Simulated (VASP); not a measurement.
**A VASP study of AgCl (Chlorargyrite) (r2SCAN + rVV10): structure first, properties next**

Aim: relax AgCl (Chlorargyrite), then compute properties on the relaxed cell. The steps: relaxing cell and atoms (r2SCAN + rVV10), second relaxation, density, ELF and potential (r2SCAN + rVV10), bands along the symmetry lines (r2SCAN + rVV10), density of states (r2SCAN + rVV10), dielectric tensor and Born charges (r2SCAN + rVV10) and zone-centre phonons (r2SCAN + rVV10). The start is a cell from a database of measured crystal structures.

Main program and level: VASP 6.6.1; r2SCAN with rVV10; plane waves and PAW (Ag, Cl).

Most raw output is cut from this account.

The database entry behind the starting cell differs from later determinations by our own check (an axis about 1.4 % short against later determinations), so it need not match the best structure at ambient conditions.

## 1. The structure

Before any relaxation, the start is as follows. The structure is cubic, space group Fm-3m (No. 225). Conventional cell: a = 5.470 Å, b = 5.470 Å, c = 5.470 Å, α = 90.00°, β = 90.00°, γ = 90.00°. Ag has 6 Cl at 2.73 Å nearest. Nearest to Cl lie 6 Ag at 2.73 Å. Farther neighbours and most contacts between anions are not listed.

## 2. Relaxing cell and atoms (r2SCAN + rVV10)

The start need not lie at this functional's minimum. ISIF = 3 frees volume, shape and positions, and EDIFFG sets the threshold on forces and stress at which the search stops. r2SCAN adds the kinetic-energy density, costs more than a GGA and is run with LASPH. LUSE_VDW switches on a nonlocal correlation term for dispersion.

The input, INCAR:

```
SYSTEM = AgCl
PREC = Accurate
ENCUT = 400
EDIFF = 1E-06
NELM = 100
ISMEAR = 0
SIGMA = 0.05
LREAL = .FALSE.
ALGO = Normal
METAGGA = R2SCAN
LUSE_VDW = .TRUE.
IVDW_NL = 2
BPARAM = 11.95
CPARAM = 0.0093
LASPH = .TRUE.
NBANDS = 15
LORBIT = 11
LWAVE = .FALSE.
LCHARG = .FALSE.
KPAR = 2
IBRION = 2
NSW = 60
ISIF = 3
EDIFFG = -0.01
```

The input, POSCAR:

```
AgCl
1.0
    0.0000000000      2.7350000000      2.7350000000
    2.7350000000      0.0000000000      2.7350000000
    2.7350000000      2.7350000000      0.0000000000
Ag Cl
1 1
Direct
    0.0000000000      0.0000000000      0.0000000000
    0.5000000000      0.5000000000      0.5000000000
```

The input, KPOINTS:

```
Automatic mesh
0
Gamma
7 7 7
0 0 0
```

The projector-augmented-wave data sets are Ag and Cl (PBE family, release 64).

The run is started by

```console
> mpirun -np 2 vasp_std
```

The job ended after 2.7 min (2 MPI ranks of AMD EPYC 7R43, shared host; peak memory 0.43 GiB; 5 min of CPU time).

The gap is read on the k-mesh alone, so it is an upper bound where the band edges lie off the mesh. The PAW data sets were made with PBE, which is usual practice but a small mismatch for other functionals. The run keeps the 48 symmetry operations of its start, so it cannot find a distortion of lower symmetry.

The steps of the relaxation:

| step | energy less that of the first step (eV) | largest force (eV/Å) | pressure (GPa) | volume (Å³) |
| --- | --- | --- | --- | --- |
| 1 | 0.0000 | 0.0000 | 0.76 | 40.92 |
| 2 | -0.0013 | 0.0000 | -0.06 | 41.50 |

| conventional cell, symmetrised | before | after | change |
| --- | --- | --- | --- |
| a (Å) | 5.470 | 5.496 | +0.5 % |
| b (Å) | 5.470 | 5.496 | +0.5 % |
| c (Å) | 5.470 | 5.496 | +0.5 % |
| volume (Å³/atom) | 20.46 | 20.75 | +1.4 % |

Final coordinates:

```xyz
2
Lattice="0.0000 2.7479 2.7479 2.7479 0.0000 2.7479 2.7479 2.7479 0.0000" Properties=species:S:1:pos:R:3 pbc="T T T"
Ag    0.0000    0.0000    0.0000
Cl    2.7479    2.7479    2.7479
```

Numbers from this step:

```yaml
electrons: 18
bands: 15
irreducible_k_points: 20
symmetry_operations: 48
free_energy_toten: -28.09 eV
fermi_energy: 4.114 eV
pressure: -0.05856 GPa
metallic: no
valence_top_at_k: 0.4286, 0, 0
conduction_bottom_at_k: 0, 0, 0
least_direct_gap_at_k: 0.1429, 0, 0
scf_cycles_over_all_ionic_steps: 21
gap_on_the_k_mesh: 1.444 eV
least_direct_gap_on_the_k_mesh: 3.806 eV
```

It ends with forces that vanish by symmetry and a pressure of -0.06 GPa. The volume lies +1.4 % from that of the database's start.

## 3. Second relaxation

The basis stayed that of the start cell while the cell moved. A rerun from the cell reached resets it; the error of the finite cutoff stays.

INCAR is that of step 2.

The input, POSCAR:

```
AgCl
1.0
    0.0000000000      2.7478564130      2.7478564130
    2.7478564130      0.0000000000      2.7478564130
    2.7478564130      2.7478564130      0.0000000000
Ag Cl
1 1
Direct
    0.0000000000      0.0000000000      0.0000000000
    0.5000000000      0.5000000000      0.5000000000
```

KPOINTS is that of step 2.

The run is started by

```console
> mpirun -np 2 vasp_std
```

Run time: 88 s. Hardware: 2 MPI ranks; peak memory 0.42 GiB; 2.8 min of CPU time.

Little changed from the start: no atom moved by 0.005 Å and no cell edge by 0.1 %.

This step gave:

| Property | Result |
| --- | --- |
| Fermi energy | 4.120 eV |
| pressure | -0.06316 GPa |
| SCF cycles over all ionic steps | 14 |

It ends with forces that vanish by symmetry and a pressure of -0.06 GPa. The volume moved by under 0.01 %: the run met its threshold at the first step.

## 4. Density, ELF and potential (r2SCAN + rVV10)

A single point on the relaxed cell gives a clean self-consistent state, with density, ELF and potential written out.

Edit INCAR of step 3 so:

```diff
@@ -18,7 +18,5 @@
 LWAVE = .FALSE.
-LCHARG = .FALSE.
-KPAR = 2
-IBRION = 2
-NSW = 60
-ISIF = 3
-EDIFFG = -0.01
+LCHARG = .TRUE.
+ISIF = 2
+LELF = .TRUE.
+LVHAR = .TRUE.
```

POSCAR is that of step 3.

KPOINTS is that of step 3.

The run is started by

```console
> mpirun -np 2 vasp_std
```

Wall time 87 s (2 MPI ranks); peak memory 0.29 GiB; 2.7 min of CPU time.

Numbers from this step:

* SCF cycles: 14
* bands: 16
* Fermi energy: 4.077 eV
* pressure: -0.05886 GPa

Valence electrons inside each PAW sphere by angular momentum. Sphere charges, by row:

| atom | s (e) | p (e) | d (e) | tot (e) |
| --- | --- | --- | --- | --- |
| Ag1 | 0.2 | 0.143 | 9.387 | 9.729 |
| Cl2 | 1.609 | 3.511 | 0 | 5.119 |

Valence density in the ac plane of the conventional cell at fractional y = 0.000, with atoms of Ag and Cl within 0.2 Å of it. It is the smooth field of the valence electrons, not physical close to the nuclei.

Ten even steps from '_' (0.1 e/Å³) to '@' (7.2 e/Å³), each cell a mean:
```
%%==..____..::......______--##
--::________........______..--
______________________________
______________________________
______________________________
....________..--::..______....
..::..____..==%%**::______....
__::..____..++@@%%--______....
::..______..--++==..______..::
..__________......__________..
______________________________
______________________________
..____________....__________..
++--________..::::..______::==
@@++..____..::__....______--%%
```
Columns run along a (5.5 Å), rows up along c (5.5 Å), edges of the conventional cell, whose origin can differ from the input's. Atoms in or near the plane, at fractional coordinates: Ag at (0.00, 0.00), Ag at (0.50, 0.50), Cl at (0.50, 0.00), Cl at (0.00, 0.50).

ELF in the ac plane of the conventional cell at fractional y = 0.000, with atoms of Ag and Cl within 0.2 Å of it. It is the smooth field of the valence electrons, not physical close to the nuclei.

Ten even steps from '0' (0.00) to '9' (0.85), each cell a mean:
```
002159968972210
122148999961121
221025788630112
211001222100012
875101122100367
998312211211699
799412000122898
599512000122896
899412100212799
997211222211589
542101111100245
110012454310011
221027999851122
012149999971220
002159857982210
```
Columns run along a (5.5 Å), rows up along c (5.5 Å), edges of the conventional cell, whose origin can differ from the input's. Atoms in or near the plane, at fractional coordinates: Ag at (0.00, 0.00), Ag at (0.50, 0.50), Cl at (0.50, 0.00), Cl at (0.00, 0.50).

Electrostatic potential energy in the ac plane of the conventional cell at fractional y = 0.000, with atoms of Ag and Cl within 0.2 Å of it. With pseudopotentials it is smooth inside the atoms' cores, unlike the true potential.

Ten even steps from '0' (-89 eV) to '9' (4 eV), each cell a mean:
```
247998201599853
568999745899975
899999999999998
999999999999999
999999988999999
579998655799985
038997423589951
027996322589940
148997534699972
789999767899998
999999999999999
999999999999999
789999878999987
358998423799964
237997100599852
```
Columns run along a (5.5 Å; values clipped at the 3rd and 97th percentile), rows up along c (5.5 Å), edges of the conventional cell, whose origin can differ from the input's. Atoms in or near the plane, at fractional coordinates: Ag at (0.00, 0.00), Ag at (0.50, 0.50), Cl at (0.50, 0.00), Cl at (0.00, 0.50).

In this run the pressure is -0.06 GPa, small enough to go on.

(Continued.)

[Lines on the potential files, build, host, timing and source positions are cut from VASP's logs without a mark.]

[Logs are printed without paths, hosts, clocks, repeated set-up lines and the standing remarks that a program may print on its own settings, such as how far it seeks lower states.]

[Hosts, paths, dates, database ids (printed as entryN), source tags and the programs' standing remarks are cut or masked in the printed files.]
